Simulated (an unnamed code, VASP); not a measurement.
# IrPd (Ir-Pd stack, (111) layers): VASP beside the unnamed code, part 2 of 2

Aim: how closely do two programs agree when they are given the same cell, functional and k mesh? The cell is taken from a series of runs on this material, whose earlier steps may have relaxed, scaled, displaced or heated it; both programs get it as it stands.

VASP 6.6.1 and the unnamed code.

So far: Set-up; VASP: zone-centre phonons, PBEsol.

## 3. The unnamed code: zone-centre phonons, PBEsol

Level of this step: the unnamed code beside VASP: Kohn-Sham DFT, plane waves, PBEsol (unnamed code).

The unnamed code runs on its default PAW (the set named soft_2) files.

The same cell, functional, mesh and smearing now go to the unnamed code, which takes its cutoff from its data sets.

The input, input.yaml:

```yaml
crystal:
  lattice:
    - [2.628811627, -2.7589e-06, 0.0]
    - [-1.3144034243, 2.2766190302, 0.0]
    - [0.0, 0.0, 28.2917840871]
  atoms:
    - { symbol: Ir, position: [0.0, 0.0, 0.1940958864] }
    - { symbol: Pd, position: [0.3333333333, 0.6666666667, 0.2740926859] }
  periodic: [true, true, false]
kpoints:
  mp_grid: { grid: [24, 24, 1] }
hamiltonian:
  xc: pbesol
scf:
  occupations: { method: fermi_dirac, width: 0.1 }
output:
  eigenvalues: true
phonons:
  method: dfpt
  qpoints:
    - [0, 0, 0]
    - [0.041666667, 0.0, 0.0]
    - [0.125, 0.0, 0.0]
    - [0.208333333, 0.0, 0.0]
    - [0.291666667, 0.0, 0.0]
    - [0.375, 0.0, 0.0]
    - [0.458333333, 0.0, 0.0]
```

The run is started by

```sh
$ dft run input.yaml --threads 4 --pin off --max-ram 8192MiB --backend cpu --events-out ev --progress --plain --runs-dir out
```

Numbers of over 12 decimals in the logs are rounded to 6 here.

The log of the run:

```text
The run solves and reports these wavevectors of phonons.qpoints, in the list's order, at another value: [0.041666667, 0.0, 0.0] as [0.041667, 0.0, 0.0], [0.208333333, 0.0, 0.0] as [0.208333, 0.0, 0.0], [0.291666667, 0.0, 0.0] as [0.291667, 0.0, 0.0], [0.458333333, 0.0, 0.0] as [0.458333, 0.0, 0.0].
Engine: dft, aarch64-unknown-linux-gnu
Pseudopotentials: kind: paw
Pseudopotential: Ir, paw, valence charge 17, recommended cutoff 420 eV (normal), Ir.paw
Pseudopotential: Pd, paw, valence charge 18, recommended cutoff 420 eV (normal), Pd.paw
Functional definition: PBEsol
  exchange = pbesol_x
  correlation = pbesol_c
Crystal: 2 atoms, lattice volume = 169.321 Å³
Basis set: ecut = 420 eV, 3401 PW (Γ), exchange–correlation on 36×36×384 points (8 copies of the dense FFT grid, shifted against one another)
Bands: 22, of which v1, the nominal top of the filled ones, is band 18 counted from 1 (17 counted from 0)
Symmetry: 6 space group operations
k-points: 61 of 576 (time reversal used)
Non-local potential: Ir, projectors of the file, l = 0: 3, l = 1: 2, l = 2: 2, l = 3: 1
Non-local potential: Pd, projectors of the file, l = 0: 2, l = 1: 2, l = 2: 2, l = 3: 1
PAW form: soft (Blöchl's): semilocal exchange-correlation on the pseudo side does not see the compensation charge
PAW frozen core: Ir, regenerated for the run's functional, and the local potential with it (the file was generated under x = pbe(κ = 0.804, μ = 0.219515), c = pbe(β = 0.066725))
PAW frozen core: Pd, regenerated for the run's functional, and the local potential with it (the file was generated under x = pbe(κ = 0.804, μ = 0.219515), c = pbe(β = 0.066725))
PAW one-centre angular grid: Ir, 590 points (default); XC on 64 Gauss nodes
PAW one-centre angular grid: Pd, 590 points (default); XC on 64 Gauss nodes
Initial density: superposition of atomic densities (neutral atoms: chi_scale 0, normalization atom), corrected by the library's trained network
Initial wavefunctions: pseudopotential atomic-orbital guess
Functional: x = pbesol(κ = 0.804, μ = 0.123457), c = pbesol(β = 0.046)
SCF iter   1: F=—  HF=-18703.936219 eV  |F-HF|=—  |Δ(HF+E_count)|=         —  Δρ=5.38e-3  dr2=5.73e-1  ethr=1.77e-3  ⟨swp⟩=14.2  Hψ=12115  notcnv=0
preconditioner: auto → LDOS  [metal: Δε(μ)=0.007 eV  Ē_g=7.365 eV  σ=0.100 eV  W_gap=0.02  n_scr=18 (ndim 8)  ℏωp=12.4 eV  f_vac=0.771  D(μ)=4.01/eV (n_scr^D=18)  β→1.0]
SCF iter   2: F=—  HF=-18703.927889 eV  |F-HF|=—  |Δ(HF+E_count)|=   8.33e-3  Δρ=8.61e-3  dr2=1.46e-1  ethr=1.64e-3  ⟨swp⟩=3.6  Hψ=3319  notcnv=0
SCF iter   3: F=—  HF=-18703.903039 eV  |F-HF|=—  |Δ(HF+E_count)|=   2.48e-2  Δρ=2.21e-3  dr2=2.98e-2  ethr=4.19e-4  ⟨swp⟩=3.1  Hψ=2743  notcnv=0
SCF iter   4: F=—  HF=-18703.902842 eV  |F-HF|=—  |Δ(HF+E_count)|=   1.97e-4  Δρ=6.40e-4  dr2=3.86e-3  ethr=8.50e-5  ⟨swp⟩=2.6  Hψ=2304  notcnv=0
SCF iter   5: F=—  HF=-18703.902581 eV  |F-HF|=—  |Δ(HF+E_count)|=   2.61e-4  Δρ=3.26e-4  dr2=3.14e-4  ethr=1.10e-5  ⟨swp⟩=3.4  Hψ=2824  notcnv=0
SCF iter   6: F=—  HF=-18703.902641 eV  |F-HF|=—  |Δ(HF+E_count)|=   6.00e-5  Δρ=1.97e-4  dr2=1.02e-4  ethr=8.98e-7  ⟨swp⟩=3.6  Hψ=3246  notcnv=0
SCF iter   7: F=—  HF=-18703.902635 eV  |F-HF|=—  |Δ(HF+E_count)|=   6.42e-6  Δρ=3.52e-5  dr2=5.31e-6  ethr=2.91e-7  ⟨swp⟩=3.6  Hψ=2839  notcnv=0
SCF iter   8: F=—  HF=-18703.902630 eV  |F-HF|=—  |Δ(HF+E_count)|=   4.48e-6  Δρ=1.26e-5  dr2=3.00e-7  ethr=1.52e-8  ⟨swp⟩=3.5  Hψ=2903  notcnv=0
SCF iter   9: F=—  HF=-18703.902624 eV  |F-HF|=—  |Δ(HF+E_count)|=   6.50e-6  Δρ=2.79e-6  dr2=1.78e-8  ethr=8.56e-10  ⟨swp⟩=3.9  Hψ=3315  notcnv=0
SCF iter  10: F=—  HF=-18703.902624 eV  |F-HF|=—  |Δ(HF+E_count)|=   7.76e-8  Δρ=1.09e-6  dr2=1.77e-9  ethr=5.07e-11  ⟨swp⟩=3.7  Hψ=3181  notcnv=0
SCF iter  11: F=—  HF=-18703.902624 eV  |F-HF|=—  |Δ(HF+E_count)|=   1.73e-8  Δρ=2.46e-7  dr2=9.21e-11  ethr=5.06e-12  ⟨swp⟩=3.6  Hψ=3054  notcnv=0
SCF iter  12: F=—  HF=-18703.902624 eV  |F-HF|=—  |Δ(HF+E_count)|=   1.47e-9  Δρ=1.00e-7  dr2=1.88e-11  ethr=1.00e-12  ⟨swp⟩=16.7  Hψ=11895  notcnv=0
SCF iter  13: F=-18703.902624 eV  HF=-18703.902624 eV  |F-HF|=6.55e-11  |Δ(HF+E_count)|=  5.35e-10  Δρ=3.04e-8  dr2=2.15e-12  ethr=1.00e-12  ⟨swp⟩=11.4  Hψ=9412  notcnv=0
SCF 1 converged in 13 iterations: F = -18703.902624 eV  dr2 = 2.15e-12
  greatest PAW one-centre occupation: 1.000 electrons in one spin orbital (limit 2), on the Ir atom at site 0 (counted from 0), in its partial waves of l = 0
NSCF: frozen V_eff on 61 k-points
WARN: eigensolver did not converge (k=0): 1 band(s) unlocked after 2 eigensolves, warm-restarted (20 sweeps on the last) at ethr=1.45e-12 eV (storage-precision floor; scheduled 1.00e-12 eV) (lowest unlocked band 21, counted from 0; max residual 1.20e-4 eV among the unlocked bands, 1.20e-4 eV over every band; other slots of this pass that fall short are told together in one closing line; warning suppressed until the next SCF loop or pass starts)
WARN: eigensolver did not converge in 46 slots of this pass, the one above among them; of largest residual over every band (k=21): 1 band(s) unlocked (lowest unlocked band 21, counted from 0; max residual 2.65e-3 eV among the unlocked bands, 2.65e-3 eV over every band); of lowest unlocked band (k=0): band 21
NSCF: frozen V_eff on 290 k-points
DFPT response loops at q = (0, 0, 0) (fractional): preconditioner auto → none (partly filled bands, converged f_vac=0.772); β = 0.50; Broyden in place of MSR1
NSCF: frozen V_eff on 1152 k-points
DFPT response loops at q = (0.041667, 0, 0) (fractional): mixed as the last ones told, above
NSCF: frozen V_eff on 1152 k-points
DFPT response loops at q = (0.125, 0, 0) (fractional): mixed as the last ones told, above
NSCF: frozen V_eff on 1152 k-points
DFPT response loops at q = (0.208333, 0, 0) (fractional): mixed as the last ones told, above
NSCF: frozen V_eff on 1152 k-points
DFPT response loops at q = (0.291667, 0, 0) (fractional): mixed as the last ones told, above
NSCF: frozen V_eff on 1152 k-points
DFPT response loops at q = (0.375, 0, 0) (fractional): mixed as the last ones told, above
NSCF: frozen V_eff on 1152 k-points
DFPT response loops at q = (0.458333, 0, 0) (fractional): mixed as the last ones told, above
SCF converged after 13 iterations
Free energy (F): -18703.902624 eV
Harris-Foulkes:  -18703.902624 eV  (|F-HF|=6.55e-11)
Internal energy: -18703.772436 eV  (E = F + TS)
E sigma→0 (E₀):  -18703.837530 eV
Entropy (-TS):   -0.130187 eV (-65.094 meV/atom)
Fermi energy:    -5.380833 eV
--- Per-component energies (eV) ---
  E_band       = -1195.806257
  E_kinetic    = 1135.745506
  E_local      = -108183.176134  (includes V_loc(G=0)·N_el)
  E_nonlocal   = 296.489338
  E_hartree    = 53314.169868
  E_xc         = -432.290774
  E_vxc        = -508.316889  (∫ρ·V_xc dr)
  E_paw        = -12774.048440  (= ΣΔE_a)
  E_vpaw       = -564.887959  (= ΣTr[D̂ρ^β])
  E_aug_tail   = 0.000256  (compensation charges beyond the density's cutoff)
  E_ewald      = 47938.770135
  E_core_change = 0.567809  (= ΣΔE_core)
  E_smearing   = -0.130187  (= −TS)
  E_closure    = 0.000000  (closes the sum)
  Σ components = -18703.902624   (vs F -18703.902624, Δ=0.00e0)
--- Band table (eV; the first three rows and the last of 61) ---
  k-point 0: bands = [... 14 lower, -8.3304, -6.9264, -6.4521, -6.4521, -4.8504, -4.8504, -4.7836, -0.3683]
  k-point 1: bands = [... 14 lower, -8.2746, -7.0312, -6.4664, -6.4103, -5.3264, -4.8592, -4.2053, -0.3179]
  k-point 2: bands = [... 14 lower, -8.1083, -7.2552, -6.5054, -6.4735, -5.5677, -4.8850, -3.5525, -0.1673]
  k-point 60: bands = [... 14 lower, -8.3303, -6.8275, -6.0500, -5.3924, 1.2517, 2.5768, 2.8421, 3.4354]
--- Phonons (Γ-DFPT): 4 representative perturbations + reference (Σ response iterations 25) ---
  ASR residual: 7.765e-4 → 0.000e0 eV/Å²; symmetrization residual: 1.405e-5 eV/Å²
  ASR residual per site (eV/Å²): 7.77e-4 4.76e-4
  Γ frequencies (cm⁻¹): 0.00 0.00 0.00 71.79 71.79 168.41
  non-analytic LO–TO correction: not included (Born effective charges unavailable; polar crystals: no LO–TO splitting at Γ)
--- Phonons (arbitrary-q DFPT): 7 explicit q-points ---
  q = [0, 0, 0] (of the zone-centre solve; hermiticity 3.93e-6, symmetrization 6.25e-7): -0.00 0.00 0.00 71.79 71.79 168.41
  q = [0.041667, 0, 0] (4 solved perturbations in 1752 linear systems a pass and spin channel, the states on 576 of 576 k-point pairs; hermiticity 5.48e-6, symmetrization 5.84e-9): 3.39 17.69 32.82 74.22 79.17 167.83
  q = [0.125, 0, 0] (4 solved perturbations in 1752 linear systems a pass and spin channel, the states on 576 of 576 k-point pairs; hermiticity 4.60e-5, symmetrization 3.90e-9): 18.91 50.96 90.20 90.75 118.45 166.55
  q = [0.208333, 0, 0] (4 solved perturbations in 1752 linear systems a pass and spin channel, the states on 576 of 576 k-point pairs; hermiticity 7.02e-6, symmetrization 5.74e-9): 32.54 80.87 112.27 122.15 156.55 178.81
  q = [0.291667, 0, 0] (4 solved perturbations in 1752 linear systems a pass and spin channel, the states on 576 of 576 k-point pairs; hermiticity 2.59e-6, symmetrization 2.64e-9): 39.79 98.15 121.14 134.55 174.73 215.09
  q = [0.375, 0, 0] (4 solved perturbations in 1752 linear systems a pass and spin channel, the states on 576 of 576 k-point pairs; hermiticity 1.06e-5, symmetrization 1.07e-9): 36.57 108.57 115.70 153.23 181.38 244.77
  q = [0.458333, 0, 0] (4 solved perturbations in 1752 linear systems a pass and spin channel, the states on 576 of 576 k-point pairs; hermiticity 1.16e-5, symmetrization 3.54e-9): 22.15 112.73 114.82 163.07 177.99 259.83
  sum rule: each row above includes the acoustic sum rule's correction from the zone centre's row sums; it moved no ω² by more than (1.10 cm⁻¹)²
```

The job ended after 24 min (4 threads of Arm Neoverse V1, shared host; peak memory 3.8 GiB).

In the SCF lines HF is the Harris–Foulkes energy and dr2 the Hartree energy of the density residual, in eV; the loop may stop once dr2 is under the threshold and the program's other checks hold. Hψ counts applications of the Hamiltonian.

## 4. Side by side

Known differences besides the potentials themselves: the unnamed code cuts the interaction across the vacuum, VASP repeats the sheet with a dipole correction (LDIPOL); the data sets hold 35 valence electrons in the unnamed code (on its default PAW (the set named soft_2) files) and 19 in VASP; the cutoff is 420 eV in the unnamed code and 500 eV in VASP; the unnamed code makes its cores anew for this functional, VASP keeps those of its PBE data sets. Total energies have different zeros and are not compared.

Compared:

```
                              quantity  unnamed  VASP  difference
frequency 1 of the sorted lists (cm⁻¹)     0.0  -41.2       +41.2
```

That frequency is where the two lists differ most. Here are all the zone-centre modes by rising frequency (cm⁻¹; imaginary ones negative). Three are rigid translations and should lie at zero:

```
program                                 modes
 unnamed     0.0, 0.0, 0.0, 71.8, 71.8, 168.4
   VASP  -41.2, -0.2, -0.2, 71.8, 71.8, 159.6
```

Not compared: the zone-centre modes one by one (VASP has an acoustic mode far from zero). Where the cell holds vacuum, a pressure given here is an average over it and none of the material.

## 5. What came out

- difference in frequency 1 of the sorted lists (zone-centre phonons, PBEsol): 41 cm⁻¹

**Reading.** The difference in frequency 1 of the sorted lists is 41 cm⁻¹ (zone-centre phonons, PBEsol). The data sets hold unlike numbers of valence electrons (35 in the unnamed code and 19 in VASP), so part of the differences may come from the potentials. What causes the difference of the zone-centre phonons, PBEsol pair stays open here. How closely two codes agree says nothing of how well the functional describes the real material.

## Correction: the dipole correction in a response run

The run discussed here is shown in an earlier part, not in this one.

The input of VASP's phonon run of IrPd at PBEsol combines linear response (IBRION = 8) with the dipole correction (LDIPOL). VASP doesn't warn of that, but in this version the combination can spoil the modes that move atoms along the normal. The modes show it: a free slab can be moved in any direction at no cost, so three of them must be zero, yet only two lie within 10 cm⁻¹ of zero.

The rerun leaves the dipole correction out. Changes to INCAR:

```diff
-LDIPOL = .TRUE.
-IDIPOL = 3
-DIPOL = 0.5 0.5 0.234
-LVHAR = .TRUE.
-KPAR = 2
+KPAR = 4
```

KPAR shares the k points among the ranks. Before and after:

| run | LDIPOL |
| --- | --- |
| first run | on |
| rerun | off |
| finite displacements | on |

The modes in cm⁻¹, with imaginary ones negative and each column sorted, so that a row need not be the same vibration throughout:

| no. | first run | rerun | finite displacements | unnamed code, unchanged |
| --- | --- | --- | --- | --- |
| 1 | -41.2 | -0.2 | -0.1 | 0.0 |
| 2 | -0.2 | -0.2 | -0.1 | 0.0 |
| 3 | -0.2 | 0.0 | 0.0 | 0.0 |
| 4 | 71.8 | 71.8 | 71.7 | 71.8 |
| 5 | 71.8 | 71.8 | 71.7 | 71.8 |
| 6 | 159.6 | 168.7 | 168.7 | 168.4 |

Finite displacements (IBRION = 6) are an independent check, and do work with the dipole correction. Row by row, the rerun and that check differ by at most 0.1 cm⁻¹. The first run was on 2 MPI ranks of Intel Xeon Platinum 8488C (Sapphire Rapids), shared host. The new runs used another build of VASP 6.6.1, on 4 MPI ranks of AMD EPYC (Zen 3) in a virtual machine, shared host.

Row by row, the first run and the rerun differ most at no. 1 (-41.2 against -0.2 cm⁻¹) and no. 6 (159.6 against 168.7 cm⁻¹). Row by row, the rerun and the unnamed code differ by at most 0.3 cm⁻¹. These values supersede the first ones. Other numbers and conclusions above still rest on the first settings, and may be off too.

[Lines on the potential files, build, host, timing and source positions are cut from VASP's logs without a mark.]

[Logs are printed without paths, hosts, clocks, repeated set-up lines and the standing remarks that a program may print on its own settings, such as how far it seeks lower states.]

[Hosts, paths, dates, database ids (printed as entryN), source tags and the programs' standing remarks are cut or masked in the printed files.]

[VASP runs that did not converge can be left out without a line of their own.]
